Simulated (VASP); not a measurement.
# BTe (Pm-3m) in VASP: relaxation of cell and atoms with PBE

Aim: the relaxation of cell and atoms of BTe with PBE.

Program: VASP 6.6.1. These are calculated values, not measurements. Logs are shortened: lines on timing, memory, paths and dates and some standing lists are left out, and cuts for length are marked.

**1. The cell of the first run**

The structure is cubic, space group Pm-3m (No. 221). Conventional cell: a = 3.432 Å, b = 3.432 Å, c = 3.432 Å, α = 90.00°, β = 90.00°, γ = 90.00°. B (site symmetry m-3m) has 8 Te at 2.97 Å and 6 B at 3.43 Å within 3.9 Å. Within 3.9 Å of Te (site symmetry m-3m) lie 8 B at 2.97 Å and 6 Te at 3.43 Å.

**2. Relaxation of cell and atoms, PBE**

Contents of INCAR:

```
SYSTEM = BTe
  PREC = Accurate
  ENCUT = 500
  EDIFF = 1E-7
  ISMEAR = 0
  SIGMA = 0.1
  LREAL = .FALSE.
  LASPH = .TRUE.
  NELM = 120
  ALGO = Normal
  ISIF = 3
  LWAVE = .FALSE.
  LCHARG = .FALSE.
  GGA = PE
  IBRION = 2
  NSW = 90
  EDIFFG = -0.04
  GGA_COMPAT = .FALSE.
  NELMIN = 4
```

Contents of KPOINTS:

```
Automatic mesh
0
G
  6 6 6
  0 0 0
```

Contents of POSCAR:

```
BTe
1.0
    3.4320604108      0.0000000000      0.0000000000
    0.0000000000      3.4320604108      0.0000000000
    0.0000000000      0.0000000000      3.4320604108
B Te
1 1
Direct
    0.0000000000      0.0000000000      0.0000000000
    0.5000000000      0.5000000000      0.5000000000
```

Potentials or basis: VASP PAW PBE potentials, release 64 (B, Te).

Run with:

```console
$ cat potpaw_PBE.64/B/POTCAR potpaw_PBE.64/Te/POTCAR > POTCAR
$ mpirun -np 1 vasp_std > vasp.out
```

OUTCAR:

```text
SYSTEM = BTe
   PREC = Accurate
   ENCUT = 500
   EDIFF = 1E-7
   ISMEAR = 0
   LREAL = .FALSE.
   LASPH = .TRUE.
   NELM = 120
   ISIF = 3
   GGA = PE
   IBRION = 2
   NSW = 90
   EDIFFG = -0.04
   NELMIN = 4

 ion  position               nearest neighbor table
   1  0.000  0.000  0.000-
   2  0.500  0.500  0.500-

  LATTYP: Found a simple cubic cell.
 ALAT       =     3.4320604108

  Lattice vectors:

 A1 = (   3.4320604108,   0.0000000000,   0.0000000000)
 A2 = (   0.0000000000,   3.4320604108,   0.0000000000)
 A3 = (   0.0000000000,   0.0000000000,   3.4320604108)

Analysis of symmetry for initial positions (statically):
=====================================================================
 Subroutine PRICEL returns:
 Original cell was already a primitive cell.

 Routine SETGRP: Setting up the symmetry group for a
 simple cubic supercell.

 Subroutine GETGRP returns: Found 48 space group operations
 (whereof 48 operations were pure point group operations)
 out of a pool of 48 trial point group operations.

The static configuration has the point symmetry O_h .

Analysis of symmetry for dynamics (positions and initial velocities):
=====================================================================
 Subroutine PRICEL returns:
 Original cell was already a primitive cell.

 Routine SETGRP: Setting up the symmetry group for a
 simple cubic supercell.

 Subroutine GETGRP returns: Found 48 space group operations
 (whereof 48 operations were pure point group operations)
 out of a pool of 48 trial point group operations.

The dynamic configuration has the point symmetry O_h .

 Subroutine INISYM returns: Found 48 space group operations
 (whereof 48 operations are pure point group operations),
 and found     1 'primitive' translations

----------------------------------------------------------------------------------------

                                     Primitive cell

  volume of cell :      40.4264

  direct lattice vectors                    reciprocal lattice vectors
     3.432060411  0.000000000  0.000000000     0.291370163  0.000000000  0.000000000
     0.000000000  3.432060411  0.000000000     0.000000000  0.291370163  0.000000000
     0.000000000  0.000000000  3.432060411     0.000000000  0.000000000  0.291370163

  length of vectors
     3.432060411  3.432060411  3.432060411     0.291370163  0.291370163  0.291370163

  position of ions in fractional coordinates (direct lattice)
     0.000000000  0.000000000  0.000000000
     0.500000000  0.500000000  0.500000000

  ion indices of the primitive-cell ions
   primitive index   ion index
                 1           1
                 2           2

----------------------------------------------------------------------------------------

 KPOINTS: Automatic mesh

Automatic generation of k-mesh.
 Grid dimensions read from file:
 generate k-points for:    6    6    6

 Generating k-lattice:

  Cartesian coordinates                     Fractional coordinates (reciprocal lattice)
     0.048561694  0.000000000  0.000000000     0.166666667  0.000000000  0.000000000
     0.000000000  0.048561694  0.000000000     0.000000000  0.166666667  0.000000000
     0.000000000  0.000000000  0.048561694     0.000000000  0.000000000  0.166666667

  Length of vectors
     0.048561694  0.048561694  0.048561694

  Shift w.r.t. Gamma in fractional coordinates (k-lattice)
     0.000000000  0.000000000  0.000000000

 Subroutine IBZKPT returns following result:
 ===========================================

 Found     20 irreducible k-points:

 Following reciprocal coordinates:
            Coordinates               Weight
  0.000000  0.000000  0.000000      1.000000
  0.166667  0.000000  0.000000      6.000000
  0.333333  0.000000  0.000000      6.000000
  0.500000  0.000000  0.000000      3.000000
  0.166667  0.166667  0.000000     12.000000
  0.333333  0.166667  0.000000     24.000000
[... 12 lines left out ...]
  0.500000  0.500000  0.333333      6.000000
  0.500000  0.500000  0.500000      1.000000
   k-points           NKPTS =     20   k-points in BZ     NKDIM =     20   number of bands    NBANDS=      8
   number of dos      NEDOS =    301   number of ions     NIONS =      2
   total plane-waves  NPLWV =  21952
   dimension x,y,z NGX =    28 NGY =   28 NGZ =   28
   dimension x,y,z NGXF=    56 NGYF=   56 NGZF=   56
   ions per type =               1   1
   NGX,Y,Z   is equivalent  to a cutoff of  13.56, 13.56, 13.56 a.u.
   NGXF,Y,Z  is equivalent  to a cutoff of  27.13, 27.13, 27.13 a.u.
 SYSTEM =  BTe
   PREC   = accura    normal or accurate (medium, high low for compatibility)
   ISTART =      0    job   : 0-new  1-cont  2-samecut
   ICHARG =      2    charge: 1-file 2-atom 10-const
   ISPIN  =      1    spin polarized calculation?
   LNONCOLLINEAR =      F non collinear calculations
   LSORBIT =      F    spin-orbit coupling
   LASPH  =      T    aspherical Exc in radial PAW
   ENCUT  =  500.0 eV  36.75 Ry    6.06 a.u.   6.26  6.26  6.26*2*pi/ulx,y,z
   NELM   =    120;   NELMIN=  4; NELMDL= -5     # of ELM steps
   EDIFF  = 0.1E-06   stopping-criterion for ELM
   LREAL  =      F    real-space projection
   EDIFFG = -.4E-01   stopping-criterion for IOM
   NSW    =     90    number of steps for IOM
   IBRION =      2    ionic relax: 0-MD 1-quasi-New 2-CG
   NFREE  =      1    steps in history (QN), initial steepest desc. (CG)
   ISIF   =      3    stress and relaxation
   ISYM   =      2    0-nonsym 1-usesym 2-fastsym
   POTIM  = 0.5000    time-step for ionic-motion
   TEBEG  =    0.0;   TEEND  =   0.0 temperature during run
   PSTRESS=    0.0 pullay stress
   NELECT =       9.0000    total number of electrons
   NUPDOWN=      -1.0000    fix difference up-down
   EMIN   =  10.00;   EMAX   =-10.00  energy-range for DOS
   EFERMI =   0.00;   METHOD = LEGACY
   ISMEAR =     0;   SIGMA  =   0.10  broadening in eV -4-tet -1-fermi 0-gaus
   EFERMI_NEDOS =   21; number of points for ismear=-14 and -15
   IALGO  =     38    algorithm
   IMIX   =      4    mixing-type and parameters
     AMIX     =   0.40;   BMIX     =  1.00
     AMIX_MAG =   1.60;   BMIX_MAG =  1.00
  volume/ion in A,a.u.               =      20.21       136.41
  Fermi-wavevector in a.u.,A,eV,Ry     =   0.992203  1.874993 13.394497  0.984468
  Thomas-Fermi vector in A             =   2.123999
   LORBIT       =      0    0 simple, 1 ext, 2 COOP (PROOUT), +10 PAW based schemes
   GGA     = PE    functional components
   LHFCALC =     F    Hartree Fock is set to
   AEXX    =    0.0000 exact exchange contribution
   IVDW    =     0    specifies the selected vdW correction
   LEPSILON=     F    determine dielectric tensor
   LRPA    =     F    only Hartree local field effects (RPA)
 conjugate gradient relaxation of ions
 non-spin polarized calculation
 Gauss-broadening in eV      SIGMA  =   0.10
  energy-cutoff  :      500.00
  volume of cell :       40.43
 maximum number of plane-waves:      1064
 NGX is ok and might be reduce to    28

--------------------------------------- Ionic step        1  -------------------------------------------

 number of electron       9.0000000 magnetization

 Free energy of the ion-electron system (eV)
  ---------------------------------------------------
  ext. energy  EPLUGINS =         0.00000000
  ---------------------------------------------------
  free energy    TOTEN  =        -6.25735001 eV

  energy without entropy =       -6.24693012  energy(sigma->0) =       -6.25214007

------------------------ aborting loop because EDIFF is reached ----------------------------------------

  FORCE on cell =-STRESS in cart. coord.  units (eV):
  Direction    XX          YY          ZZ          XY          YZ          ZX
  --------------------------------------------------------------------------------------
  -------------------------------------------------------------------------------------
  Total       -2.1096980     -2.1096980     -2.1096980      0.0000000     -0.0000000      0.0000000
  in kB      -83.6115166    -83.6115166    -83.6115166      0.0000000     -0.0000000      0.0000000
  external PRESSURE =     -83.6115166 kB  Pullay stress =       0.0000000 kB

 VOLUME and BASIS-vectors are now :
 -----------------------------------------------------------------------------
  energy-cutoff  :      500.00
  volume of cell :       40.43
      direct lattice vectors                 reciprocal lattice vectors
     3.432060411  0.000000000  0.000000000     0.291370163  0.000000000  0.000000000
     0.000000000  3.432060411  0.000000000     0.000000000  0.291370163  0.000000000
     0.000000000  0.000000000  3.432060411     0.000000000  0.000000000  0.291370163
[... 37 lines left out ...]
 POSITION                                       TOTAL-FORCE (eV/Angst)
 -----------------------------------------------------------------------------------
      0.00000      0.00000      0.00000        -0.000000     -0.000000      0.000000
      1.62870      1.62870      1.62870         0.000000      0.000000      0.000000
 -----------------------------------------------------------------------------------
    total drift:                               -0.000000      0.000000      0.000000

  FREE ENERGIE OF THE ION-ELECTRON SYSTEM (eV)
  ---------------------------------------------------
  free  energy   TOTEN  =        -6.4647712687 eV

  energy  without entropy=       -6.4582974691  energy(sigma->0) =       -6.46153437

--------------------------------------- Ionic step        3  -------------------------------------------

 number of electron       9.0000000 magnetization

 Free energy of the ion-electron system (eV)
  ---------------------------------------------------
  ext. energy  EPLUGINS =         0.00000000
  ---------------------------------------------------
  free energy    TOTEN  =        -6.46911296 eV

  energy without entropy =       -6.46284262  energy(sigma->0) =       -6.46597779

 E-fermi :   8.9453     XC(G=0): -10.9433

 val. band max:        8.7218320781   @ k =   0.5000   0.5000   0.3333
 cond. band min:       8.9527083863   @ k =   0.3333   0.1667   0.0000
 fundamental gap:      0.2308763082
 Fermi energy:         8.9453346609

 k-point     1 :       0.0000    0.0000    0.0000
  band No.  band energies     occupation
      1      -6.2693      2.00000
      2       6.4588      2.00000
      3       7.0820      2.00000
      4       7.0820      2.00000
      5       7.0820      2.00000
      6      13.1584      0.00000
      7      13.1584      0.00000
      8      15.5371      0.00000

 k-point     2 :       0.1667    0.0000    0.0000
  band No.  band energies     occupation
      1      -5.9135      2.00000
      2       3.8815      2.00000
      3       7.4716      2.00000
      4       7.4716      2.00000
      5       8.1952      2.00000
      6      13.4993      0.00000
      7      14.2363      0.00000
      8      14.6663      0.00000
[... 218 lines left out ...]
 POSITION                                       TOTAL-FORCE (eV/Angst)
 -----------------------------------------------------------------------------------
      0.00000      0.00000      0.00000        -0.000000     -0.000000     -0.000000
      1.61500      1.61500      1.61500         0.000000      0.000000      0.000000
 -----------------------------------------------------------------------------------
    total drift:                               -0.000000      0.000000      0.000000

  FREE ENERGIE OF THE ION-ELECTRON SYSTEM (eV)
  ---------------------------------------------------
  free  energy   TOTEN  =        -6.4691129600 eV

  energy  without entropy=       -6.4628426156  energy(sigma->0) =       -6.46597779

 reached required accuracy - stopping structural energy minimisation
```

Run time: 16 s. Hardware: 1 thread of Intel Xeon 8481C, shared host; peak memory 0.16 GiB.

What came out:

* Free energy: -6.4691 eV
* Relaxed volume: 16.85 Å³/atom
* Relaxed cell: a = 3.230 Å, b = 3.230 Å, c = 3.230 Å, α = 90.00°, β = 90.00°, γ = 90.00°
* Space group after relaxing (to 0.1 Å): Pm-3m (No. 221)
* Energy gained by relaxing: 105.9 meV/atom
* Ionic steps: 3
* Pressure after relaxing: 0.3 GPa

The path:
```tsv
step	energy change (eV)	largest force (eV/Å)	pressure (GPa)	volume (Å³)
1	0.0000	0.0000	-8.36	40.43
2	-0.2074	0.0000	-1.80	34.56
3	-0.2118	0.0000	0.26	33.70
```

Final structure:
```yaml
crystal:
  lattice:
    - [3.23000, 0.00000, 0.00000]
    - [0.00000, 3.23000, 0.00000]
    - [0.00000, 0.00000, 3.23000]
  atoms:
    - { symbol: B, position: [0.00000, 0.00000, 0.00000] }
    - { symbol: Te, position: [0.50000, 0.50000, 0.50000] }
```

Caveat: the volume moved by over 15 % at a fixed basis, so the end points are rough; the highest band isn't always empty, so the run may have too few bands; spin-orbit coupling is left out, which moves the levels of the heavy elements.

Refining the calculation:

There is a warning in the output of the VASP run above:

```
Your highest band is occupied at some k-points! Unless you are
performing a calculation for an insulator or semiconductor, without
unoccupied bands, you have included TOO FEW BANDS!! Please increase
the parameter NBANDS in file INCAR to ensure that the highest band
is unoccupied at all k-points. It is always recommended to include
a few unoccupied bands to accelerate the convergence of
molecular-dynamics runs (even for insulators or semiconductors),
since the presence of unoccupied bands improves wavefunction
prediction and helps to suppress 'band-crossings'.
```

With 8 bands the highest one wasn't always empty. A run without an empty band can't tell whether further states should be occupied, and if they should, its results are off.

So the calculation was run again with this line in the INCAR, and nothing else changed:

```
NBANDS = 14
```

The warning no longer appears.

|  | first run | second run |
| --- | --- | --- |
| energy per atom, σ → 0 (eV) | -3.2330 | -3.2330 |
| relaxed volume per atom (Å³) | 16.85 | 16.85 |
| relaxed length of the first cell vector (Å) | 3.230 | 3.230 |

Here the values hardly move, which could only be known by checking.

Both runs used VASP 6.6.1, the later one in a build with local bug fixes. The second took 14 s on one core of an Intel Xeon 6975P-C, on a shared host.
